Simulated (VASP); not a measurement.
# Ti2C in VASP: a series of runs

Runs on Ti2C. Level: LDA. Tasks: single point.

Program: VASP 6.6.1. These are calculated values, not measurements. Logs are shortened: lines on timing, memory, paths and dates and some standing lists are left out, and cuts for length are marked.

**1. The cell of the first run**

The cell holds a slab with vacuum, 6 atoms: a = 3.081 Å, b = 3.081 Å, c = 13.091 Å, α = 90.00°, β = 90.00°, γ = 120.00°.

**2. Single point, LDA**

INCAR reads:

```
PREC = Accurate ; ENCUT = 520
EDIFF = 1E-6 ; ISMEAR = -1
SIGMA = 0.1 ; LREAL = F
LASPH = T ; NELM = 120
ALGO = Normal ; ISIF = 2
LWAVE = F ; LCHARG = T
LDIPOL = T ; IDIPOL = 3
DIPOL = 0.5 0.5 0.500 ; GGA = CA
LELF = T ; LVHAR = T
LVACPOTAV = T ; NBANDS = 37
GGA_COMPAT = F ; NELMDL = -8
```

KPOINTS reads:

```
Automatic mesh
0
Gamma
  6 6 1
```

POSCAR reads:

```
Ti2C
1.0
    3.0813960000      0.0000000000      0.0000000000
   -1.5406980000      2.6685680000      0.0000000000
    0.0000000000      0.0000000000     13.0906254448
Ti C
4 2
Direct
    0.0000000460      0.0000000920      0.4031018584
    0.6666666831      0.3333333662      0.2291716322
    0.6666667751      0.3333335502      0.7708283678
    0.3333334122      0.6666668245      0.5968981416
    0.3333333646      0.6666667291      0.3161367453
    0.0000000937      0.0000001874      0.6838632547
```

Potentials or basis: VASP PAW LDA potentials, release 64 (Ti_sv, C).

Run with:

```sh
$ cat potpaw_LDA.64/Ti_sv/POTCAR potpaw_LDA.64/C/POTCAR > POTCAR
$ mpirun -np 1 vasp_std > vasp.out
```

OUTCAR:

```text
PREC = Accurate
   ENCUT = 520
   EDIFF = 1E-6
   ISMEAR = -1
   LREAL = F
   LASPH = T
   NELM = 120
   ISIF = 2
   GGA = CA
   NELMDL = -8

 ion  position               nearest neighbor table
   1  0.000  0.000  0.403-   5 2.11   5 2.11   5 2.11   2 2.89   2 2.89   2 2.89
   2  0.667  0.333  0.229-   5 2.11   5 2.11   5 2.11   1 2.89   1 2.89   1 2.89
   3  0.667  0.333  0.771-   6 2.11   6 2.11   6 2.11   4 2.89   4 2.89   4 2.89
   4  0.333  0.667  0.597-   6 2.11   6 2.11   6 2.11   3 2.89   3 2.89   3 2.89
   5  0.333  0.667  0.316-   1 2.11   2 2.11   1 2.11   2 2.11   1 2.11   2 2.11
   6  0.000  0.000  0.684-   3 2.11   4 2.11   3 2.11   4 2.11   4 2.11   3 2.11

  LATTYP: Found a hexagonal cell.
 ALAT       =     3.0813960000
 C/A-ratio  =     4.2482775485

  Lattice vectors:

 A1 = (   3.0813960000,   0.0000000000,   0.0000000000)
 A2 = (  -1.5406980000,   2.6685680000,   0.0000000000)
 A3 = (   0.0000000000,   0.0000000000,  13.0906254448)

Analysis of symmetry for initial positions (statically):
=====================================================================
 Subroutine PRICEL returns:
 Original cell was already a primitive cell.

 Routine SETGRP: Setting up the symmetry group for a
 hexagonal supercell.

 Subroutine GETGRP returns: Found 12 space group operations
 (whereof  6 operations were pure point group operations)
 out of a pool of 24 trial point group operations.

The static configuration has the point symmetry C_3v.
 The point group associated with its full space group is D_3d.

Analysis of symmetry for dynamics (positions and initial velocities):
=====================================================================
 Subroutine PRICEL returns:
 Original cell was already a primitive cell.

 Routine SETGRP: Setting up the symmetry group for a
 hexagonal supercell.

 Subroutine GETGRP returns: Found 12 space group operations
 (whereof  6 operations were pure point group operations)
 out of a pool of 24 trial point group operations.

The dynamic configuration has the point symmetry C_3v.
 The point group associated with its full space group is D_3d.

 Subroutine INISYM returns: Found 12 space group operations
 (whereof  6 operations are pure point group operations),
 and found     1 'primitive' translations

----------------------------------------------------------------------------------------

                                     Primitive cell

  volume of cell :     107.6431

  direct lattice vectors                    reciprocal lattice vectors
     3.081396000  0.000000000  0.000000000     0.324528233  0.187366408  0.000000000
    -1.540698000  2.668568000  0.000000000     0.000000000  0.374732816  0.000000000
     0.000000000  0.000000000 13.090625445     0.000000000  0.000000000  0.076390544

  length of vectors
     3.081396000  3.081396680 13.090625445     0.374732898  0.374732816  0.076390544

  position of ions in fractional coordinates (direct lattice)
     0.000000046  0.000000092  0.403101858
     0.666666683  0.333333366  0.229171632
     0.666666775  0.333333550  0.770828368
     0.333333412  0.666666824  0.596898142
     0.333333365  0.666666729  0.316136745
     0.000000094  0.000000187  0.683863255

  ion indices of the primitive-cell ions
   primitive index   ion index
                 1           1
                 2           2
                 3           3
                 4           4
                 5           5
                 6           6

----------------------------------------------------------------------------------------

 KPOINTS: Automatic mesh

Automatic generation of k-mesh.
 Grid dimensions read from file:
 generate k-points for:    6    6    1

 Generating k-lattice:

  Cartesian coordinates                     Fractional coordinates (reciprocal lattice)
     0.054088039  0.031227735  0.000000000     0.166666667  0.000000000  0.000000000
     0.000000000  0.062455469  0.000000000     0.000000000  0.166666667  0.000000000
     0.000000000  0.000000000  0.076390544     0.000000000  0.000000000  1.000000000

  Length of vectors
     0.062455483  0.062455469  0.076390544

  Shift w.r.t. Gamma in fractional coordinates (k-lattice)
     0.000000000  0.000000000  0.000000000

 Subroutine IBZKPT returns following result:
 ===========================================

 Found      7 irreducible k-points:

 Following reciprocal coordinates:
            Coordinates               Weight
  0.000000  0.000000  0.000000      1.000000
  0.166667 -0.000000  0.000000      6.000000
  0.333333  0.000000  0.000000      6.000000
  0.500000  0.000000  0.000000      3.000000
  0.166667  0.166667  0.000000      6.000000
  0.333333  0.166667  0.000000     12.000000
  0.333333  0.333333  0.000000      2.000000
   k-points           NKPTS =      7   k-points in BZ     NKDIM =      7   number of bands    NBANDS=     37
   number of dos      NEDOS =    301   number of ions     NIONS =      6
   total plane-waves  NPLWV =  56448
   dimension x,y,z NGX =    24 NGY =   24 NGZ =   98
   dimension x,y,z NGXF=    48 NGYF=   48 NGZF=  196
   ions per type =               4   2
   NGX,Y,Z   is equivalent  to a cutoff of  12.95, 12.95, 12.45 a.u.
   NGXF,Y,Z  is equivalent  to a cutoff of  25.90, 25.90, 24.89 a.u.
 SYSTEM =  unknown system
   PREC   = accura    normal or accurate (medium, high low for compatibility)
   ISTART =      0    job   : 0-new  1-cont  2-samecut
   ICHARG =      2    charge: 1-file 2-atom 10-const
   ISPIN  =      1    spin polarized calculation?
   LNONCOLLINEAR =      F non collinear calculations
   LSORBIT =      F    spin-orbit coupling
   LASPH  =      T    aspherical Exc in radial PAW
   ENCUT  =  520.0 eV  38.22 Ry    6.18 a.u.   5.73  5.73 24.34*2*pi/ulx,y,z
   NELM   =    120;   NELMIN=  2; NELMDL= -8     # of ELM steps
   EDIFF  = 0.1E-05   stopping-criterion for ELM
   LREAL  =      F    real-space projection
   EDIFFG = 0.1E-04   stopping-criterion for IOM
   NSW    =      0    number of steps for IOM
   IBRION =     -1    ionic relax: 0-MD 1-quasi-New 2-CG
   NFREE  =      0    steps in history (QN), initial steepest desc. (CG)
   ISIF   =      2    stress and relaxation
   ISYM   =      2    0-nonsym 1-usesym 2-fastsym
   POTIM  = 0.5000    time-step for ionic-motion
   TEBEG  =    0.0;   TEEND  =   0.0 temperature during run
   PSTRESS=    0.0 pullay stress
   NELECT =      56.0000    total number of electrons
   NUPDOWN=      -1.0000    fix difference up-down
   EMIN   =  10.00;   EMAX   =-10.00  energy-range for DOS
   EFERMI =   0.00;   METHOD = LEGACY
   ISMEAR =    -1;   SIGMA  =   0.10  broadening in eV -4-tet -1-fermi 0-gaus
   EFERMI_NEDOS =   21; number of points for ismear=-14 and -15
   IALGO  =     38    algorithm
   IMIX   =      4    mixing-type and parameters
     AMIX     =   0.40;   BMIX     =  1.00
     AMIX_MAG =   1.60;   BMIX_MAG =  1.00
  volume/ion in A,a.u.               =      17.94       121.07
  Fermi-wavevector in a.u.,A,eV,Ry     =   1.316665  2.488137 23.587168  1.733608
  Thomas-Fermi vector in A             =   2.446761
   LORBIT       =      0    0 simple, 1 ext, 2 COOP (PROOUT), +10 PAW based schemes
   GGA     = CA    functional components
   LHFCALC =     F    Hartree Fock is set to
   AEXX    =    0.0000 exact exchange contribution
   IVDW    =     0    specifies the selected vdW correction
   LEPSILON=     F    determine dielectric tensor
   LRPA    =     F    only Hartree local field effects (RPA)
 non-spin polarized calculation
  energy-cutoff  :      520.00
  volume of cell :      107.64
 maximum number of plane-waves:      2904
 NGX is ok and might be reduce to    24
   NGX = 11   NGY = 11   NGZ = 49

 number of electron      55.9999989 magnetization

 dipolmoment           0.000000      0.000000      0.000000 electrons x Angstroem

 Free energy of the ion-electron system (eV)
  ---------------------------------------------------
  ext. energy  EPLUGINS =         0.00000000
  ---------------------------------------------------
  free energy    TOTEN  =       -56.64160560 eV

  energy without entropy =      -56.41433602  energy(sigma->0) =      -56.52797081

 E-fermi :   5.0401     XC(G=0):  -9.9690

 val. band max:        5.0172718387   @ k =   0.3333   0.3333   0.0000
 cond. band min:       5.1412170388   @ k =   0.1667  -0.0000   0.0000
 fundamental gap:      0.1239452001
 Fermi energy:         5.0400990433

 k-point     1 :       0.0000    0.0000    0.0000
  band No.  band energies     occupation
      1     -51.1350      2.00000
      2     -51.1342      2.00000
      3     -50.9210      2.00000
      4     -50.8925      2.00000
      5     -28.0466      2.00000
      6     -28.0111      2.00000
[... 29 lines left out ...]
     36       6.7920      0.00000
     37       6.7920      0.00000

 k-point     2 :       0.1667   -0.0000    0.0000
  band No.  band energies     occupation
      1     -51.1220      2.00000
      2     -51.1214      2.00000
      3     -50.9093      2.00000
      4     -50.8840      2.00000
      5     -28.0179      2.00000
      6     -27.9945      2.00000
[... 29 lines left out ...]
     36       6.7786      0.00000
     37       6.9229      0.00000

 k-point     3 :       0.3333    0.0000    0.0000
  band No.  band energies     occupation
      1     -51.0958      2.00000
      2     -51.0956      2.00000
      3     -50.8848      2.00000
      4     -50.8682      2.00000
      5     -27.9733      2.00000
      6     -27.9615      2.00000
[... 29 lines left out ...]
     36       7.3988      0.00000
     37       7.5459      0.00000

 k-point     4 :       0.5000    0.0000    0.0000
  band No.  band energies     occupation
      1     -51.0826      2.00000
      2     -51.0826      2.00000
      3     -50.8712      2.00000
      4     -50.8617      2.00000
      5     -27.9613      2.00000
      6     -27.9517      2.00000
[... 29 lines left out ...]
     36       7.7481      0.00000
     37       8.0930      0.00000

 k-point     5 :       0.1667    0.1667    0.0000
  band No.  band energies     occupation
      1     -51.1024      2.00000
      2     -51.1021      2.00000
      3     -50.8912      2.00000
      4     -50.8719      2.00000
      5     -27.9768      2.00000
      6     -27.9720      2.00000
[... 29 lines left out ...]
     36       7.1297      0.00000
     37       7.2435      0.00000

 k-point     6 :       0.3333    0.1667    0.0000
  band No.  band energies     occupation
      1     -51.0827      2.00000
      2     -51.0826      2.00000
      3     -50.8712      2.00000
      4     -50.8616      2.00000
      5     -27.9501      2.00000
      6     -27.9387      2.00000
[... 29 lines left out ...]
     36       7.7896      0.00000
     37       7.9486      0.00000

 k-point     7 :       0.3333    0.3333    0.0000
  band No.  band energies     occupation
      1     -51.0761      2.00000
      2     -51.0761      2.00000
      3     -50.8614      2.00000
      4     -50.8614      2.00000
      5     -27.9189      2.00000
      6     -27.9120      2.00000
[... 29 lines left out ...]
     36       7.6553      0.00000
     37       7.8706      0.00000

------------------------ aborting loop because EDIFF is reached ----------------------------------------

  FORCE on cell =-STRESS in cart. coord.  units (eV):
  Direction    XX          YY          ZZ          XY          YZ          ZX
  --------------------------------------------------------------------------------------
  -------------------------------------------------------------------------------------
  Total       -5.5766842     -5.5766875     -4.5126602      0.0000000      0.0000000      0.0000000
  in kB      -83.0042731    -83.0043220    -67.1671663      0.0000000      0.0000000      0.0000000
  external PRESSURE =     -77.7252538 kB  Pullay stress =       0.0000000 kB

 VOLUME and BASIS-vectors are now :
 -----------------------------------------------------------------------------
  energy-cutoff  :      520.00
  volume of cell :      107.64
      direct lattice vectors                 reciprocal lattice vectors
     3.081396000  0.000000000  0.000000000     0.324528233  0.187366408  0.000000000
    -1.540698000  2.668568000  0.000000000     0.000000000  0.374732816  0.000000000
     0.000000000  0.000000000 13.090625445     0.000000000  0.000000000  0.076390544

 POSITION                                       TOTAL-FORCE (eV/Angst)
 -----------------------------------------------------------------------------------
     -0.00000      0.00000      5.27686         0.000000      0.000000     -0.123876
      1.54070      0.88952      3.00000        -0.000000     -0.000000      0.863285
      1.54070      0.88952     10.09063         0.000000     -0.000000     -0.863285
     -0.00000      1.77905      7.81377        -0.000000      0.000000      0.123876
      0.00000      1.77905      4.13843         0.000000     -0.000000     -0.511435
      0.00000      0.00000      8.95220         0.000000     -0.000000      0.511435
 -----------------------------------------------------------------------------------
    total drift:                                0.000000     -0.002292      0.000117

  FREE ENERGIE OF THE ION-ELECTRON SYSTEM (eV)
  ---------------------------------------------------
  free  energy   TOTEN  =       -56.6416056039 eV

  energy  without entropy=      -56.4143360196  energy(sigma->0) =      -56.52797081
```

Run time: 45 s. Hardware: 1 thread of AMD EPYC 7R13, shared host; peak memory 0.19 GiB.

Results:

* Free energy: -56.6416 eV
* Largest force: 0.863 eV/Å
* Band gap on the k mesh: zero (bands 28 and 29 overlap by 0.50 eV)

Forces on the atoms (eV/Å):
```
Ti   0.000  0.000 -0.124
Ti   0.000  0.000  0.863
Ti   0.000  0.000 -0.863
Ti   0.000  0.000  0.124
C    0.000  0.000 -0.511
C    0.000  0.000  0.511
```

Levels at points of the mesh, in eV from the Fermi level:
| k point | band 26 | band 27 | band 28 | band 29 | band 30 | band 31 |
| --- | --- | --- | --- | --- | --- | --- |
| (0.00, 0.00, 0.00) | -0.78 | -0.23 | 0.42 | 0.54 | 0.54 | 0.72 |
| (0.50, 0.00, 0.00) | -1.35 | -0.81 | 0.29 | 0.40 | 0.55 | 1.99 |

Caveat: the k points lie up to 0.39 Å⁻¹ apart.

**3. Single point, LDA**

This run uses another cell than the first one.

INCAR reads:

```
  PREC = Accurate
  ENCUT = 520
  EDIFF = 1E-6
  ISMEAR = -1
  SIGMA = 0.1
  LREAL = False
  LASPH = True
  NELM = 120
  ALGO = Normal
  ISIF = 2
  LWAVE = False
  LCHARG = True
  LDIPOL = True
  IDIPOL = 3
  DIPOL = 0.5 0.5 0.500
  LELF = True
  LVHAR = True
  LVACPOTAV = True
  NBANDS = 37
  GGA_COMPAT = False
  NELMDL = -8
```

KPOINTS reads:

```
regular mesh
0
Gamma
  6 6 1
```

POSCAR reads:

```
Ti2C
1.0
    3.0813960000      0.0000000000      0.0000000000
   -1.5406980000      2.6685680000      0.0000000000
    0.0000000000      0.0000000000     15.0906254448
Ti C
4 2
Direct
    0.0000000460      0.0000000920      0.4159440222
    0.6666666831      0.3333333662      0.2650652231
    0.6666667751      0.3333335502      0.7349347769
    0.3333334122      0.6666668245      0.5840559778
    0.3333333646      0.6666667291      0.3405046226
    0.0000000937      0.0000001874      0.6594953774
```

Potentials or basis: VASP PAW LDA potentials, release 64 (Ti_sv, C).

Run with:

```sh
$ cat potpaw_LDA.64/Ti_sv/POTCAR potpaw_LDA.64/C/POTCAR > POTCAR
$ mpirun -np 1 vasp_std > vasp.out
```

OUTCAR:

```text
PREC = Accurate
   ENCUT = 520
   EDIFF = 1E-6
   ISMEAR = -1
   LREAL = False
   LASPH = True
   NELM = 120
   ISIF = 2
   NELMDL = -8

 ion  position               nearest neighbor table
   1  0.000  0.000  0.416-   5 2.11   5 2.11   5 2.11   2 2.89   2 2.89   2 2.89
   2  0.667  0.333  0.265-   5 2.11   5 2.11   5 2.11   1 2.89   1 2.89   1 2.89
   3  0.667  0.333  0.735-   6 2.11   6 2.11   6 2.11   4 2.89   4 2.89   4 2.89
   4  0.333  0.667  0.584-   6 2.11   6 2.11   6 2.11   3 2.89   3 2.89   3 2.89
   5  0.333  0.667  0.341-   2 2.11   2 2.11   1 2.11   1 2.11   2 2.11   1 2.11
   6  0.000  0.000  0.659-   3 2.11   3 2.11   4 2.11   4 2.11   3 2.11   4 2.11

[... 471 lines left out ...]
  Total       -5.5499995     -5.5500028     -4.1766298      0.0000000     -0.0000000      0.0000000
  in kB      -71.6589595    -71.6590016    -53.9266613      0.0000000     -0.0000000      0.0000000
  external PRESSURE =     -65.7482075 kB  Pullay stress =       0.0000000 kB

 VOLUME and BASIS-vectors are now :
 -----------------------------------------------------------------------------
  energy-cutoff  :      520.00
  volume of cell :      124.09
      direct lattice vectors                 reciprocal lattice vectors
     3.081396000  0.000000000  0.000000000     0.324528233  0.187366408  0.000000000
    -1.540698000  2.668568000  0.000000000     0.000000000  0.374732816  0.000000000
     0.000000000  0.000000000 15.090625445     0.000000000  0.000000000  0.066266306

 POSITION                                       TOTAL-FORCE (eV/Angst)
 -----------------------------------------------------------------------------------
     -0.00000      0.00000      6.27686         0.000000     -0.000000     -0.151790
      1.54070      0.88952      4.00000        -0.000000      0.000000      0.977005
      1.54070      0.88952     11.09063         0.000000     -0.000000     -0.977005
     -0.00000      1.77905      8.81377        -0.000000     -0.000000      0.151790
      0.00000      1.77905      5.13843        -0.000000     -0.000000     -0.516944
      0.00000      0.00000      9.95220         0.000000     -0.000000      0.516944
 -----------------------------------------------------------------------------------
    total drift:                                0.000000     -0.002328      0.000118

  FREE ENERGIE OF THE ION-ELECTRON SYSTEM (eV)
  ---------------------------------------------------
  free  energy   TOTEN  =       -56.5850842440 eV

  energy  without entropy=      -56.3525633108  energy(sigma->0) =      -56.46882378
```

Wall time 58 s (1 thread of AMD EPYC 7R13, shared host); peak memory 0.2 GiB.

What came out:

```yaml
Free_energy: -56.5851 eV
Largest_force: 0.977 eV/Å
Band_gap_on_the_k_mesh: zero (bands 28 and 29 overlap by 0.38 eV)
```

Forces in eV/Å, atoms in the order of the input:
```
Ti   0.000  0.000 -0.152
Ti   0.000  0.000  0.977
Ti   0.000  0.000 -0.977
Ti   0.000  0.000  0.152
C    0.000  0.000 -0.517
C    0.000  0.000  0.517
```

Levels at points of the mesh, in eV from the Fermi level:
```csv
k point,band 26,band 27,band 28,band 29,band 30,band 31
"(0.00, 0.00, 0.00)",-0.55,-0.51,0.32,0.53,0.53,0.71
"(0.50, 0.00, 0.00)",-1.36,-0.82,0.31,0.36,0.54,2.00
```

Caveat: the k points lie up to 0.39 Å⁻¹ apart.

The gap in the log of VASP goes by the Fermi energy; the results here count the filled bands.

Refining the calculation:

There is a warning in the output of one of the VASP runs behind these results (Ti2C, LDA, 6×6×1 mesh):

```
The minimum charge density times volume of the cell along the axis
of the dipole correction is larger 1E-1, which could mean that your
workfunction is not accurate as there is no field free region in
your cell. Please consider either increasing the size of your cell
along the dipole correction (vacuum dimension) or perhaps
increasing the precision of your calculation.
```

The vacuum is too thin. The density hasn't died away where the dipole correction puts its step in the potential, so the correction isn't reliable.

The run was repeated with 8 Å more vacuum around the slab, and nothing else changed.

The warning no longer appears.

|  | first run | second run |
| --- | --- | --- |
| energy per atom, σ → 0 (eV) | -9.4213 | -9.4110 |
| largest force on an atom (eV/Å) | 0.863 | 0.992 |

With the change the energy per atom rises by 0.0103 eV and the largest force rises by 0.129 eV/Å. As far as this setting goes, the second run's values are the better ones. The other settings are as before, and weren't tested. A separate warning, that VASP found no points to average the vacuum level over, does appear in the second run's output, so the level should be checked against the potential. The second run is a new one, and none of those above.

Both runs used VASP 6.6.1, the later one in a build with local bug fixes that don't change this comparison. The second took 62 s on one core of an Intel Xeon 6975P-C, on a shared host.
